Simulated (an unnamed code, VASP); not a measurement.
# WSeS: VASP beside the unnamed code, part 3 of 3

Wanted: the spread between two codes on one cell, functional and k mesh. The cell is taken from a series of runs on this material, whose earlier steps may have relaxed, scaled, displaced or heated it; both programs get it as it stands.

VASP 6.6.1 and the unnamed code.

So far: Set-up; the unnamed code: zone-centre phonons, PBEsol, pair 1; VASP: zone-centre phonons, PBEsol, pair 1; Side by side.

### Step 5. VASP: zone-centre phonons, PBEsol, pair 2

Level of this step: PBEsol, no spin polarisation; plane waves and PAW (W, S, Se) (VASP).

Second derivatives magnify differences that forces hide, and they need a tight electronic threshold.

The input, INCAR:

```
SYSTEM = WSeS
PREC = Accurate
ENCUT = 600
EDIFF = 1E-08
NELM = 120
ISMEAR = 0
SIGMA = 0.01
LREAL = .FALSE.
ALGO = Normal
GGA = PS
NBANDS = 15
LASPH = .TRUE.
LORBIT = 11
LWAVE = .FALSE.
LCHARG = .FALSE.
ISIF = 2
LDIPOL = .TRUE.
IDIPOL = 3
DIPOL = 0.5 0.5 0.328
LVHAR = .TRUE.
IBRION = 8
GGA_COMPAT = .FALSE.
EFERMI = MIDGAP
NELMDL = -8
KPAR = 2
```

The input, POSCAR:

```
WSeS
1.0
    3.2069962185      0.0000000000      0.0000000000
   -1.6034981092      2.9162072050      0.0000000000
    0.0000000000      0.0000000000     30.4000000000
W S Se
1 1 1
Direct
    0.3351632012      0.6703264024      0.3297445471
    0.6656001176      0.3312002351      0.3792093293
    0.6659033479      0.3318066957      0.2745987552
```

The input, KPOINTS:

```
Automatic mesh
0
Gamma
12 12 1
0 0 0
```

PAW data sets: W, S and Se (PBE family, release 64).

Started as:

```console
> mpirun -np 2 vasp_std
```

Numbers of over 12 decimals in the logs are rounded to 6 here.

The log of the run:

```text
[banner, memory and clock lines left out]
running    2 mpi-ranks, on    1 nodes
[...]
[... a notice as in an earlier step ...]

 LDA part: xc-table for (Slater+PW92), standard interpolation
 POSCAR, INCAR and KPOINTS ok, starting setup
[...]
entering main loop
       N       E                     dE             d eps       ncg     rms          rms(c)
DAV:   1     0.142273041659E+03    0.14227E+03   -0.58981E+03  1290   0.935E+02
DAV:   2    -0.623672240964E+01   -0.14851E+03   -0.13749E+03  2232   0.158E+02
DAV:   3    -0.250450895442E+02   -0.18808E+02   -0.18648E+02  1829   0.724E+01
DAV:   4    -0.254520151446E+02   -0.40693E+00   -0.40490E+00  1705   0.134E+01
[...]
DAV:  29    -0.241848721254E+02   -0.17868E-06   -0.92141E-10  1332   0.112E-04    0.389E-05
DAV:  30    -0.241848721711E+02   -0.45705E-07    0.40148E-10  1387   0.761E-05    0.362E-05
DAV:  31    -0.241848721768E+02   -0.56988E-08    0.68290E-10  1443   0.254E-05
   1 F= -.24184872E+02 E0= -.24184872E+02  d E =0.000000E+00
[...]
RMM:   9    -0.712272079439E-01    0.36898E-06   -0.20841E-10  2386   0.122E-04    0.241E-05
RMM:  10    -0.712269547708E-01    0.25317E-06   -0.34648E-09  2217   0.605E-05    0.653E-06
RMM:  11    -0.712269461059E-01    0.86650E-08   -0.14641E-08  2405   0.396E-05    0.309E-06
 first order change of Fermi-energy  -0.65581E-01
 force on displaced ion       3 direction 2 :  -0.000  -8.635  -0.698
 Linear response progress:
  Degree of freedom:   9/  9
       N       E                     dE             d eps       ncg     rms          rms(c)
RMM:   1    -0.142364322337E+00   -0.14236E+00    0.79939E-02  3646   0.195E+00
RMM:   2    -0.125265592072E+00    0.17099E-01   -0.10625E-02  2239   0.671E-01    0.309E-01
RMM:   3    -0.121044002061E+00    0.42216E-02   -0.12741E-02  2279   0.395E-01    0.218E-01
RMM:   4    -0.120360193173E+00    0.68381E-03   -0.73050E-04  2127   0.135E-01    0.148E-01
[...]
RMM:  24    -0.120915833024E+00   -0.34309E-07   -0.17229E-08  2142   0.323E-05    0.470E-07
RMM:  25    -0.120915850007E+00   -0.16984E-07   -0.65369E-09  2222   0.321E-05    0.191E-07
RMM:  26    -0.120915857774E+00   -0.77666E-08   -0.94972E-09  2100   0.319E-05    0.949E-08
 first order change of Fermi-energy  -0.10807E+01
 force on displaced ion       3 direction 3 :  -0.000  -0.700 -18.202
 Linear response finished
```

OUTCAR, selected parts (step 5):

```text
  Total       -0.8308069     -3.6288455     -0.0952664     -0.0000000      0.0009583      0.0000000
  in kB       -4.6818798    -20.4497803     -0.5368584     -0.0000000      0.0054006      0.0000000
  external PRESSURE =      -8.5561728 kB  Pullay stress =       0.0000000 kB

 POSITION                                       TOTAL-FORCE (eV/Angst)
 -----------------------------------------------------------------------------------
      0.00000      1.95481     10.02423         0.000000      0.001983      0.010536
      1.60350      0.96585     11.52796        -0.000000     -0.000725     -0.033534
      1.60350      0.96762      8.34780        -0.000000     -0.001259      0.022998
 -----------------------------------------------------------------------------------
    total drift:                               -0.000000     -0.000094     -0.000255

[... 1 part as in an earlier step ...]

[... 1 further part left out ...]
```

### Step 6. The unnamed code: zone-centre phonons, PBEsol, pair 2

The same cell, functional and mesh now go to the unnamed code, which takes its cutoff from its data sets.

The cell is taken from a series of runs on this material, whose earlier steps may have relaxed, scaled, displaced or heated it; both programs get it as it stands.

The input, input.yaml:

```yaml
crystal:
  lattice:
    - [3.2069962185, 0.0, 0.0]
    - [-1.6034981092, 2.916207205, 0.0]
    - [0.0, 0.0, 30.4]
  atoms:
    - { symbol: W, position: [0.3351632012, 0.6703264024, 0.3297445471] }
    - { symbol: S, position: [0.6656001176, 0.3312002351, 0.3792093293] }
    - { symbol: Se, position: [0.6659033478, 0.3318066957, 0.2745987552] }
  periodic: [true, true, false]
kpoints:
  mp_grid: { grid: [12, 12, 1] }
hamiltonian:
  xc: pbesol
  pseudopotentials: { kind: paw, paw: { folder: soft_1 }, xc_functional: pbe }
scf:
  occupations: { method: fixed }
output:
  eigenvalues: true
phonons:
  method: dfpt
```

Started as:

```console
> dft run input.yaml --threads 4 --pin off --max-ram 16384MiB --backend cpu --events-out ev --progress --plain --runs-dir out
```

The log of the run:

```text
[...]
Crystal: 3 atoms, lattice volume = 284.309 Å³
Basis set: ecut = 420 eV, 5649 PW (Γ), exchange–correlation on 48×48×432 points (8 copies of the dense FFT grid, shifted against one another)
Bands: 22, of which v1, the nominal top of the filled ones, is band 18 counted from 1 (17 counted from 0)
Symmetry: 2 space group operations
k-points: 43 of 144 (time reversal used)
[...]
k-point 2: bands = [... 14 lower, -7.9181, -7.1232, -6.9611, -5.8440, -3.4026, -2.8311, -2.5448, -1.9124]
  k-point 42: bands = [... 14 lower, -8.9842, -8.6463, -7.2313, -6.2186, -3.3183, -2.3939, -2.2723, -0.7859]
[...]
ASR residual: 1.808e-4 → 0.000e0 eV/Å²; symmetrization residual: 8.572e-6 eV/Å²
  ASR residual per site (eV/Å²): 1.81e-4 4.84e-5 6.09e-5
  Γ frequencies (cm⁻¹): 0.00 0.00 0.00 195.38 201.69 277.76 314.66 326.53 408.92
[...]
[key lines of the parts left out:]
SCF converged after 14 iterations
Free energy (F): -16568.799007 eV
Fermi energy:    -5.414200 eV
```

Run time: 1.7 min. Hardware: 4 threads of Arm Neoverse V1, shared host; peak memory 1.3 GiB.

### Step 7. Side by side

What differs besides the data sets and the points named for the pairs above, as far as they apply: the data sets hold 36 valence electrons in the unnamed code (on its PAW soft_1 files) and 18 in VASP. Total energies have different zeros and are not compared.

Compared:

```tsv
quantity	unnamed code	VASP	difference
frequency 1 of the sorted lists (cm⁻¹)	0.0	-26.5	+26.5
```

That frequency is where the two lists differ most. Here are all the zone-centre modes by rising frequency (cm⁻¹; imaginary ones negative). Three are rigid translations and should lie at zero:

```tsv
program	modes
unnamed code	0.0, 0.0, 0.0, 195.4, 201.7, 277.8, 314.7, 326.5, 408.9
VASP	-26.5, 0.0, 0.0, 196.2, 202.4, 281.6, 316.5, 328.2, 428.6
```

Not compared: the zone-centre modes one by one (VASP has an acoustic mode far from zero). Where the cell holds vacuum, a pressure given here is an average over it and none of the material.

### Step 8. Summary of results

- difference in frequency 1 of the sorted lists (zone-centre phonons, PBEsol, pair 1): 26 cm⁻¹
- difference in frequency 1 of the sorted lists (zone-centre phonons, PBEsol, pair 2): 26 cm⁻¹

In words: The difference in frequency 1 of the sorted lists is 26 cm⁻¹ (zone-centre phonons, PBEsol, pair 1). The data sets hold unlike numbers of valence electrons (36 in the unnamed code and 18 in VASP), so part of the differences may come from the potentials. What causes the difference of the zone-centre phonons, PBEsol, pair 1 pair stays open here. What causes the difference of the zone-centre phonons, PBEsol, pair 2 pair stays open here. How closely two codes agree says nothing of how well the functional describes the real material.

### Going back: the dipole correction in a response run

Step 3, named below, is in an earlier part.

The input of VASP's phonon run in step 5 combines linear response (IBRION = 8) with the dipole correction (LDIPOL). VASP doesn't warn of that, but in this version the combination can spoil the modes that move atoms along the normal. The modes show it: a free slab can be moved in any direction at no cost, so three of them must be zero, yet only two lie within 10 cm⁻¹ of zero.

The rerun leaves the dipole correction out. Changes to INCAR:

```diff
-LDIPOL = .TRUE.
-IDIPOL = 3
-DIPOL = 0.5 0.5 0.328
-LVHAR = .TRUE.
-KPAR = 2
+KPAR = 16
```

KPAR shares the k points among the ranks. Before and after:

| run | LDIPOL |
| --- | --- |
| first run | on |
| rerun | off |
| finite displacements | on |

The modes in cm⁻¹, with imaginary ones negative and each column sorted, so that a row need not be the same vibration throughout:

| no. | first run | rerun | finite displacements | unnamed code, unchanged |
| --- | --- | --- | --- | --- |
| 1 | -26.5 | 0.0 | 0.0 | 0.0 |
| 2 | 0.0 | 0.0 | 0.0 | 0.0 |
| 3 | 0.0 | 0.0 | 0.0 | 0.0 |
| 4 | 196.2 | 196.1 | 196.1 | 195.4 |
| 5 | 202.4 | 202.4 | 202.4 | 201.7 |
| 6 | 281.6 | 279.6 | 279.5 | 277.8 |
| 7 | 316.5 | 316.1 | 316.1 | 314.7 |
| 8 | 328.2 | 328.2 | 328.1 | 326.5 |
| 9 | 428.6 | 411.6 | 411.5 | 408.9 |

Finite displacements (IBRION = 6) are an independent check, and do work with the dipole correction. Row by row, the rerun and that check differ by at most 0.1 cm⁻¹. The first run was on 2 MPI ranks of Intel Xeon Platinum 8375C at 2.90GHz (Ice Lake), shared host. The new runs used another build of VASP 6.6.1, on 16 MPI ranks of AMD EPYC (Zen 3) in a virtual machine, shared host.

Other runs of this study shared this setting, and were rerun too (modes are numbered from the lowest):

| run | quantity | first | rerun |
| --- | --- | --- | --- |
| PBEsol phonon run, first cell vector 3.367 Å (step 3) | mode 1 (cm⁻¹) | -26.4 | 0.0 |
|  | mode 9 (cm⁻¹) | 428.7 | 411.8 |

Row by row, the first run and the rerun differ most at no. 1 (-26.5 against 0.0 cm⁻¹) and no. 9 (428.6 against 411.6 cm⁻¹). Row by row, the rerun and the unnamed code differ by at most 2.7 cm⁻¹. These values supersede the first ones. Other numbers and conclusions above still rest on the first settings, and may be off too.

[Lines on the potential files, build, host, timing and source positions are cut from VASP's logs without a mark.]

[Logs are printed without paths, hosts, clocks, repeated set-up lines and the standing remarks that a program may print on its own settings, such as how far it seeks lower states.]

[Hosts, paths, dates, database ids (printed as entryN), source tags and the programs' standing remarks are cut or masked in the printed files.]

[VASP runs that did not converge can be left out without a line of their own.]
